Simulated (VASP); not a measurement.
# P (P6_3/mmc) in VASP: further runs

Runs on P. Level: RPBE. Tasks: single point, relaxation of cell and atoms.

All numbers are computed with VASP 6.6.1; they aren't measurements. Logs are shortened: lines on timing, memory, paths and dates and some standing lists are left out, and cuts for length are marked.

**1. The cell of the first run**

It takes space group P6_3/mmc (No. 194, hexagonal). Conventional cell: a = 2.741 Å, b = 2.741 Å, c = 10.299 Å, α = 90.00°, β = 90.00°, γ = 120.00°. Within 3.6 Å of P (site symmetry -3m) lie 12 P at 2.74 to 3.02 Å. P (site symmetry -6m2) has 12 P at 2.74 to 3.02 Å within 3.6 Å.

This isn't the form of P at room conditions, which is orthorhombic.

**2. Single point, RPBE (16.76 Å³/atom)**

The input, INCAR:

```
PREC     = Accurate       # precision mode
ENCUT    = 520            # plane-wave cutoff, eV
EDIFF    = 1E-7           # SCF threshold, eV
ISMEAR   = -1             # smearing method
SIGMA    = 0.1            # smearing width, eV
LREAL    = False          # projectors in reciprocal space
LASPH    = True           # aspherical terms in the spheres
NELM     = 100            # most SCF steps
ALGO     = Normal         # electronic algorithm
ISIF     = 2              # what is computed and relaxed
LWAVE    = False          # write WAVECAR
LCHARG   = True           # write CHGCAR
GGA      = RP             # functional
LELF     = True           # ELF
LVHAR    = True         
NBANDS   = 18             # bands
```

The input, KPOINTS:

```
regular mesh
0
Gamma
  15 15 4
```

The input, POSCAR:

```
P
1.0
    2.7413156123      0.0000000000      0.0000000000
   -1.3706578061      2.3740489600      0.0000000000
    0.0000000000      0.0000000000     10.2987837342
P
4
Direct
    1.0000000000      1.0000000000      0.0000000000
    1.0000000000      1.0000000000      0.5000000000
    0.3333333333      0.6666666667      0.2500000000
    0.6666666667      0.3333333333      0.7500000000
```

Potentials or basis: VASP PAW PBE potentials, release 64 (P).

Run with:

```sh
$ cat potpaw_PBE.64/P/POTCAR > POTCAR
$ mpirun -np 1 vasp_std > vasp.out
```

OUTCAR:

```text
PREC = Accurate
   ENCUT = 520
   EDIFF = 1E-7
   ISMEAR = -1
   LREAL = False
   LASPH = True
   NELM = 100
   ISIF = 2
   GGA = RP

 ion  position               nearest neighbor table
   1  0.000  0.000  0.000-
   2  0.000  0.000  0.500-
   3  0.333  0.667  0.250-
   4  0.667  0.333  0.750-

  LATTYP: Found a hexagonal cell.
 ALAT       =     2.7413156123
 C/A-ratio  =     3.7568763290

  Lattice vectors:

 A1 = (   2.7413156123,   0.0000000000,   0.0000000000)
 A2 = (  -1.3706578061,   2.3740489600,   0.0000000000)
 A3 = (   0.0000000000,   0.0000000000,  10.2987837342)

Analysis of symmetry for initial positions (statically):
=====================================================================
 Subroutine PRICEL returns:
 Original cell was already a primitive cell.

 Routine SETGRP: Setting up the symmetry group for a
 hexagonal supercell.

 Subroutine GETGRP returns: Found 24 space group operations
 (whereof 12 operations were pure point group operations)
 out of a pool of 24 trial point group operations.

The static configuration has the point symmetry D_3d.
 The point group associated with its full space group is D_6h.

Analysis of symmetry for dynamics (positions and initial velocities):
=====================================================================
 Subroutine PRICEL returns:
 Original cell was already a primitive cell.

 Routine SETGRP: Setting up the symmetry group for a
 hexagonal supercell.

 Subroutine GETGRP returns: Found 24 space group operations
 (whereof 12 operations were pure point group operations)
 out of a pool of 24 trial point group operations.

The dynamic configuration has the point symmetry D_3d.
 The point group associated with its full space group is D_6h.

 Subroutine INISYM returns: Found 24 space group operations
 (whereof 12 operations are pure point group operations),
 and found     1 'primitive' translations

----------------------------------------------------------------------------------------

                                     Primitive cell

  volume of cell :      67.0247

  direct lattice vectors                    reciprocal lattice vectors
     2.741315612  0.000000000  0.000000000     0.364788350  0.210610652  0.000000000
    -1.370657806  2.374048960  0.000000000     0.000000000  0.421221305  0.000000000
[... 87 lines left out ...]
   ENCUT  =  520.0 eV  38.22 Ry    6.18 a.u.   5.10  5.10 19.15*2*pi/ulx,y,z
   NELM   =    100;   NELMIN=  2; NELMDL= -5     # of ELM steps
   EDIFF  = 0.1E-06   stopping-criterion for ELM
   LREAL  =      F    real-space projection
   EDIFFG = 0.1E-05   stopping-criterion for IOM
   NSW    =      0    number of steps for IOM
   IBRION =     -1    ionic relax: 0-MD 1-quasi-New 2-CG
   NFREE  =      0    steps in history (QN), initial steepest desc. (CG)
   ISIF   =      2    stress and relaxation
   ISYM   =      2    0-nonsym 1-usesym 2-fastsym
   POTIM  = 0.5000    time-step for ionic-motion
   TEBEG  =    0.0;   TEEND  =   0.0 temperature during run
   PSTRESS=    0.0 pullay stress
   NELECT =      20.0000    total number of electrons
   NUPDOWN=      -1.0000    fix difference up-down
   EMIN   =  10.00;   EMAX   =-10.00  energy-range for DOS
   EFERMI =   0.00;   METHOD = LEGACY
   ISMEAR =    -1;   SIGMA  =   0.10  broadening in eV -4-tet -1-fermi 0-gaus
   EFERMI_NEDOS =   21; number of points for ismear=-14 and -15
   IALGO  =     38    algorithm
   IMIX   =      4    mixing-type and parameters
     AMIX     =   0.40;   BMIX     =  1.00
     AMIX_MAG =   1.60;   BMIX_MAG =  1.00
  volume/ion in A,a.u.               =      16.76       113.08
  Fermi-wavevector in a.u.,A,eV,Ry     =   1.093973  2.067309 16.283139  1.196777
  Thomas-Fermi vector in A             =   2.230269
   LORBIT       =      0    0 simple, 1 ext, 2 COOP (PROOUT), +10 PAW based schemes
   GGA     = RP    functional components
   LHFCALC =     F    Hartree Fock is set to
   AEXX    =    0.0000 exact exchange contribution
   IVDW    =     0    specifies the selected vdW correction
   LEPSILON=     F    determine dielectric tensor
   LRPA    =     F    only Hartree local field effects (RPA)
 non-spin polarized calculation
  energy-cutoff  :      520.00
  volume of cell :       67.02
 maximum number of plane-waves:      1827
   NGX = 11   NGY = 11   NGZ = 39

 number of electron      20.0000001 magnetization

 Free energy of the ion-electron system (eV)
  ---------------------------------------------------
  ext. energy  EPLUGINS =         0.00000000
  ---------------------------------------------------
  free energy    TOTEN  =       -16.49339842 eV

  energy without entropy =      -16.41412762  energy(sigma->0) =      -16.45376302

 E-fermi :   7.8541     XC(G=0): -10.8195

 val. band max:        7.8538337645   @ k =   0.3333   0.0667   0.0000
 cond. band min:       7.8615115060   @ k =   0.4000   0.2000   0.5000
 fundamental gap:      0.0076777415
 Fermi energy:         7.8541437709

 k-point     1 :       0.0000    0.0000    0.0000
  band No.  band energies     occupation
      1      -7.0993      2.00000
      2      -5.9254      2.00000
      3      -5.9011      2.00000
      4      -3.7242      2.00000
      5       0.7974      2.00000
      6       5.3194      2.00000
[... 481 lines left out ...]
      5       1.9218      2.00000
      6       2.1817      2.00000
[... 10 lines left out ...]
     17      13.7273      0.00000
     18      14.7300      0.00000

 [... further k-points ...]

------------------------ aborting loop because EDIFF is reached ----------------------------------------

  FORCE on cell =-STRESS in cart. coord.  units (eV):
  Direction    XX          YY          ZZ          XY          YZ          ZX
  --------------------------------------------------------------------------------------
  -------------------------------------------------------------------------------------
  Total       -3.8739610     -3.8739610     -2.6056136     -0.0000000     -0.0000000      0.0000000
  in kB      -92.6043064    -92.6043063    -62.2853555     -0.0000000     -0.0000000      0.0000000
  external PRESSURE =     -82.4979894 kB  Pullay stress =       0.0000000 kB

 VOLUME and BASIS-vectors are now :
 -----------------------------------------------------------------------------
  energy-cutoff  :      520.00
  volume of cell :       67.02
      direct lattice vectors                 reciprocal lattice vectors
     2.741315612  0.000000000  0.000000000     0.364788350  0.210610652  0.000000000
    -1.370657806  2.374048960  0.000000000     0.000000000  0.421221305  0.000000000
     0.000000000  0.000000000 10.298783734     0.000000000  0.000000000  0.097098844

 POSITION                                       TOTAL-FORCE (eV/Angst)
 -----------------------------------------------------------------------------------
      0.00000      0.00000      0.00000         0.000000      0.000000     -0.000000
      0.00000      0.00000      5.14939         0.000000      0.000000     -0.000000
     -0.00000      1.58270      2.57470         0.000000      0.000000      0.000000
      1.37066      0.79135      7.72409        -0.000000     -0.000000     -0.000000
 -----------------------------------------------------------------------------------
    total drift:                                0.000000     -0.000000      0.000000

  FREE ENERGIE OF THE ION-ELECTRON SYSTEM (eV)
  ---------------------------------------------------
  free  energy   TOTEN  =       -16.4933984202 eV

  energy  without entropy=      -16.4141276211  energy(sigma->0) =      -16.45376302
```

OSZICAR:

```text
N       E                     dE             d eps       ncg     rms          rms(c)
DAV:   1     0.498110515053E+02    0.49811E+02   -0.84222E+03  2916   0.944E+02
DAV:   2    -0.137637794843E+02   -0.63575E+02   -0.60888E+02  4168   0.145E+02
DAV:   3    -0.165164774987E+02   -0.27527E+01   -0.27174E+01  3626   0.282E+01
DAV:   4    -0.165411499261E+02   -0.24672E-01   -0.24634E-01  3522   0.337E+00
DAV:   5    -0.165414039224E+02   -0.25400E-03   -0.25394E-03  3474   0.326E-01    0.719E+00
DAV:   6    -0.165066759420E+02    0.34728E-01   -0.25571E-02  3248   0.760E-01    0.405E+00
DAV:   7    -0.164932558652E+02    0.13420E-01   -0.41872E-02  3156   0.978E-01    0.183E-01
DAV:   8    -0.164932805271E+02   -0.24662E-04   -0.15345E-03  3550   0.215E-01    0.125E-01
DAV:   9    -0.164933964741E+02   -0.11595E-03   -0.26988E-04  3202   0.945E-02    0.298E-02
DAV:  10    -0.164933991516E+02   -0.26775E-05   -0.11430E-05  3650   0.179E-02    0.192E-02
DAV:  11    -0.164933983593E+02    0.79238E-06   -0.52977E-06  3212   0.128E-02    0.377E-03
DAV:  12    -0.164933984202E+02   -0.60995E-07   -0.16453E-07  1988   0.267E-03
   1 F= -.16493398E+02 E0= -.16453763E+02  d E =-.792708E-01
```

Run time: 91 s. Hardware: 1 thread of Intel Xeon 8259CL, shared host; peak memory 0.21 GiB.

What came out:

```
Free energy            : -16.4934 eV
Pressure               : -8.2 GPa
Band gap on the k mesh : zero (bands 10 and 11 overlap by 9.14 eV)
```

Caveat: the cell stands under tension; the PAW data sets were made with another functional, which shifts forces and pressure a little.

**3. Single point, RPBE**

This run uses another cell than the first one, of 14.96 Å³/atom.

The input, INCAR:

```
PREC = Accurate ; ENCUT = 520
EDIFF = 1E-7 ; ISMEAR = -1
SIGMA = 0.1 ; LREAL = F
LASPH = T ; NELM = 100
ALGO = Normal ; ISIF = 2
LWAVE = F ; LCHARG = T
GGA = RP ; LELF = T
LVHAR = T ; NBANDS = 18
```

The input, KPOINTS:

```
Automatic mesh
0
Gamma
  18 18 5
```

The input, POSCAR:

```
P
1.0
    2.6396906366      0.0000000000      0.0000000000
   -1.3198453183      2.2860391494      0.0000000000
    0.0000000000      0.0000000000      9.9169912687
P
4
Direct
    1.0000000000      1.0000000000      0.0000000000
    1.0000000000      1.0000000000      0.5000000000
    0.3333333333      0.6666666667      0.2500000000
    0.6666666667      0.3333333333      0.7500000000
```

Potentials or basis: VASP PAW PBE potentials, release 64 (P).

Run with:

```sh
$ cat potpaw_PBE.64/P/POTCAR > POTCAR
$ mpirun -np 1 vasp_std > vasp.out
```

Run time: 2.6 min. Hardware: 1 thread of Intel Xeon 8259CL, shared host; peak memory 0.22 GiB.

The run converged. Its results:

* Free energy: -16.7133 eV
* Pressure: -0.5 GPa
* Band gap on the k mesh: zero (bands 10 and 11 overlap by 10.32 eV)

Stress tensor (GPa, compression positive):
```
-0.81  0.00  0.00
 0.00 -0.81  0.00
 0.00  0.00  0.10
```

Levels at points of the mesh, in eV from the Fermi level:
```
           k point  band 6  band 7  band 8  band 9  band 10  band 11  band 12  band 13  band 14  band 15
(0.00, 0.00, 0.00)   -2.86   -2.85    3.98    6.58     6.58     7.07     7.07     7.15     7.15     7.77
(0.50, 0.00, 0.00)   -7.20   -5.51   -5.22   -2.21    -1.29     1.55     2.16     2.38     3.17     3.19
```

Caveat: the PAW data sets were made with another functional, which shifts forces and pressure a little.

**4. Relaxation of cell and atoms, RPBE**

This run uses another cell than the first one, of 15.22 Å³/atom.

The input, INCAR:

```
PREC     = Accurate       # precision mode
ENCUT    = 600            # plane-wave cutoff, eV
EDIFF    = 1E-6           # SCF threshold, eV
ISMEAR   = -1             # smearing method
SIGMA    = 0.1            # smearing width, eV
LREAL    = False          # projectors in reciprocal space
LASPH    = True           # aspherical terms in the spheres
NELM     = 100            # most SCF steps
ALGO     = Normal         # electronic algorithm
ISIF     = 3              # what is computed and relaxed
LWAVE    = False          # write WAVECAR
LCHARG   = False          # write CHGCAR
GGA      = RP             # functional
IBRION   = 2              # ionic algorithm
NSW      = 80             # ionic steps
EDIFFG   = -0.01          # ionic threshold
```

The input, KPOINTS:

```
regular mesh
0
Gamma
  13 13 4
```

The input, POSCAR:

```
P
1.0
    2.7818573800      0.0000000000      0.0000000000
   -1.3909286900      2.4091591608      0.0000000000
    0.0000000000      0.0000000000      9.0855462031
P
4
Direct
    0.0000000000      0.0000000000      0.0000000000
    0.0000000000      0.0000000000      0.5000000000
    0.3333333333      0.6666666667      0.2500000000
    0.6666666667      0.3333333333      0.7500000000
```

Potentials or basis: VASP PAW PBE potentials, release 64 (P).

Run with:

```sh
$ cat potpaw_PBE.64/P/POTCAR > POTCAR
$ mpirun -np 1 vasp_std > vasp.out
```

OUTCAR:

```text
PREC = Accurate
   ENCUT = 600
   EDIFF = 1E-6
   ISMEAR = -1
   LREAL = False
   LASPH = True
   NELM = 100
   ISIF = 3
   GGA = RP
   IBRION = 2
   NSW = 80
   EDIFFG = -0.01

 ion  position               nearest neighbor table
   1  0.000  0.000  0.000-   3 2.78   4 2.78   4 2.78   3 2.78   4 2.78   3 2.78
   2  0.000  0.000  0.500-   3 2.78   4 2.78   4 2.78   3 2.78   4 2.78   3 2.78
   3  0.333  0.667  0.250-   1 2.78   2 2.78   1 2.78   2 2.78   1 2.78   2 2.78
   4  0.667  0.333  0.750-   1 2.78   2 2.78   1 2.78   2 2.78   1 2.78   2 2.78

  LATTYP: Found a hexagonal cell.
 ALAT       =     2.7818573800
 C/A-ratio  =     3.2660000000

  Lattice vectors:

 A1 = (   2.7818573800,   0.0000000000,   0.0000000000)
 A2 = (  -1.3909286900,   2.4091591608,   0.0000000000)
 A3 = (   0.0000000000,   0.0000000000,   9.0855462031)
[... 714 lines left out ...]

 number of electron      19.9999997 magnetization

------------------------ aborting loop because EDIFF is reached ----------------------------------------
[... 71 lines left out ...]
--------------------------------------- Ionic step       19  -------------------------------------------

 number of electron      19.9999998 magnetization

 Free energy of the ion-electron system (eV)
  ---------------------------------------------------
  ext. energy  EPLUGINS =         0.00000000
  ---------------------------------------------------
  free energy    TOTEN  =       -16.74841496 eV

  energy without entropy =      -16.69131759  energy(sigma->0) =      -16.71986628

 E-fermi :   9.4401     XC(G=0): -11.3458

 val. band max:        9.4071885184   @ k =   0.1538   0.1538   0.0000
 cond. band min:       9.4468906422   @ k =   0.2308   0.2308   0.2500
 fundamental gap:      0.0397021237
 Fermi energy:         9.4400698212

 k-point     1 :       0.0000    0.0000    0.0000
  band No.  band energies     occupation
      1      -6.6541      2.00000
      2      -5.3449      2.00000
      3      -5.2961      2.00000
      4      -2.6995      2.00000
      5       1.4148      2.00000
      6       6.5989      2.00000
      7       6.6215      2.00000
      8      13.4922      0.00000
      9      16.0994      0.00000
     10      16.0994      0.00000
     11      16.6194      0.00000
     12      16.6194      0.00000
     13      16.6569      0.00000
     14      16.6569      0.00000
[... 422 lines left out ...]
  FREE ENERGIE OF THE ION-ELECTRON SYSTEM (eV)
  ---------------------------------------------------
  free  energy   TOTEN  =       -16.7484149595 eV

  energy  without entropy=      -16.6913175925  energy(sigma->0) =      -16.71986628

 reached required accuracy - stopping structural energy minimisation
```

Wall time 12 min (1 thread of Intel Xeon 8259CL, shared host); peak memory 0.23 GiB.

Results:

```
Free energy                           : -16.7484 eV
Relaxed volume                        : 14.88 Å³/atom
Relaxed cell                          : a = 2.635 Å, b = 2.635 Å, c = 9.898 Å, α = 90.00°, β = 90.00°, γ = 120.00°
Space group after relaxing (to 0.1 Å) : P6_3/mmc (No. 194)
Energy gained by relaxing             : 30.7 meV/atom
Ionic steps                           : 19
Pressure after relaxing               : 0.0 GPa
```

The path:
```tsv
step	energy change (eV)	largest force (eV/Å)	pressure (GPa)	volume (Å³)
1	0.0000	0.0000	-2.79	60.89
2	-0.0235	0.0000	0.35	58.58
3	-0.0235	0.0000	0.43	58.53
4	-0.0338	0.0000	0.58	58.39
5	-0.0710	0.0000	1.30	57.94
6	-0.0832	0.0000	4.63	56.83
7	-0.0998	0.0000	3.05	57.29
8	-0.1051	0.0000	2.83	57.52
9	-0.1123	0.0000	2.32	58.05
10	-0.1100	0.0000	1.35	59.11
11	-0.1142	0.0000	1.97	58.41
12	-0.1144	0.0000	1.78	58.61
13	-0.1183	0.0000	1.26	58.89
14	-0.1225	0.0000	0.01	59.59
15	-0.1225	0.0000	-0.09	59.66
16	-0.1225	0.0000	-0.12	59.68
17	-0.1226	0.0000	-0.11	59.66
18	-0.1227	0.0000	-0.08	59.61
19	-0.1227	0.0000	-0.01	59.51
```

Final structure:
```xyz
4
Lattice="2.6349 0.0000 0.0000 -1.3174 2.2819 0.0000 0.0000 0.0000 9.8984" Properties=species:S:1:pos:R:3 pbc="T T T"
P     0.0000    0.0000    0.0000
P     0.0000    0.0000    4.9492
P     0.0000    1.5213    2.4746
P     1.3174    0.7606    7.4238
```

Levels at points of the mesh, in eV from the Fermi level:
| k point | band 8 | band 9 | band 10 | band 11 | band 12 | band 13 |
| --- | --- | --- | --- | --- | --- | --- |
| (0.00, 0.00, 0.00) | 4.05 | 6.66 | 6.66 | 7.18 | 7.18 | 7.22 |
| (0.00, 0.00, 0.50) | 1.17 | 6.81 | 6.81 | 6.81 | 6.81 | 7.65 |

Caveat: the highest band isn't always empty, so the run may have too few bands; the PAW data sets were made with another functional, which shifts forces and pressure a little.

**5. The runs side by side**

| task | cell | k mesh | cutoff (eV) | gap on the mesh (eV) | pressure (GPa) |
| --- | --- | --- | --- | --- | --- |
| single point | a = 2.741, b = 2.741, c = 10.299 Å, angles 90.0, 90.0, 120.0°, 4 atoms | 15 × 15 × 4 | 520 | none | -8.2 |
| single point | a = 2.640, b = 2.640, c = 9.917 Å, angles 90.0, 90.0, 120.0°, 4 atoms | 18 × 18 × 5 | 520 | none | -0.5 |
| relaxation of cell and atoms | relaxed from a = 2.782, b = 2.782, c = 9.086 Å, angles 90.0, 90.0, 120.0°, 4 atoms | 13 × 13 × 4 | 600 | - | 0.0 |

Alike in all rows: level RPBE; potentials or basis VASP PAW PBE potentials, release 64 (P); no spin polarisation; smearing fermi-dirac 0.1 eV.

Caveats: the PAW data sets were made with another functional, which shifts forces and pressure a little; the cell stands under tension (at least some runs); the highest band isn't always empty, so the run may have too few bands (at least some runs).

Total energies depend on the potentials used, so only differences within one code and one set of settings carry meaning.

The «fundamental gap» in VASP's log is the distance between the sampled levels on either side of the Fermi energy, which even a metal has on a finite mesh.

A closer look at the VASP input:

There is a warning in the output of one of the VASP runs behind these results (P, RPBE, 13×13×4 mesh):

```
Your highest band is occupied at some k-points! Unless you are
performing a calculation for an insulator or semiconductor, without
unoccupied bands, you have included TOO FEW BANDS!! Please increase
the parameter NBANDS in file INCAR to ensure that the highest band
is unoccupied at all k-points. It is always recommended to include
a few unoccupied bands to accelerate the convergence of
molecular-dynamics runs (even for insulators or semiconductors),
since the presence of unoccupied bands improves wavefunction
prediction and helps to suppress 'band-crossings'.
```

With 14 bands the highest one wasn't always empty. A run without an empty band can't tell whether further states should be occupied, and if they should, its results are off.

The run was repeated with this line in the INCAR, and nothing else changed:

```
NBANDS = 20
```

The warning no longer appears.

|  | first run | second run |
| --- | --- | --- |
| energy per atom, σ → 0 (eV) | -4.1800 | -4.1800 |
| relaxed volume per atom (Å³) | 14.88 | 14.88 |
| relaxed length of the first cell vector (Å) | 2.635 | 2.635 |
| relaxed length of the third cell vector (Å) | 9.898 | 9.898 |

Here the values hardly move, which could only be known by checking.

Both runs used VASP 6.6.1, the later one in a build with local bug fixes. The second took 6.5 min on one core of an Intel Xeon 6975P-C, on a shared host.
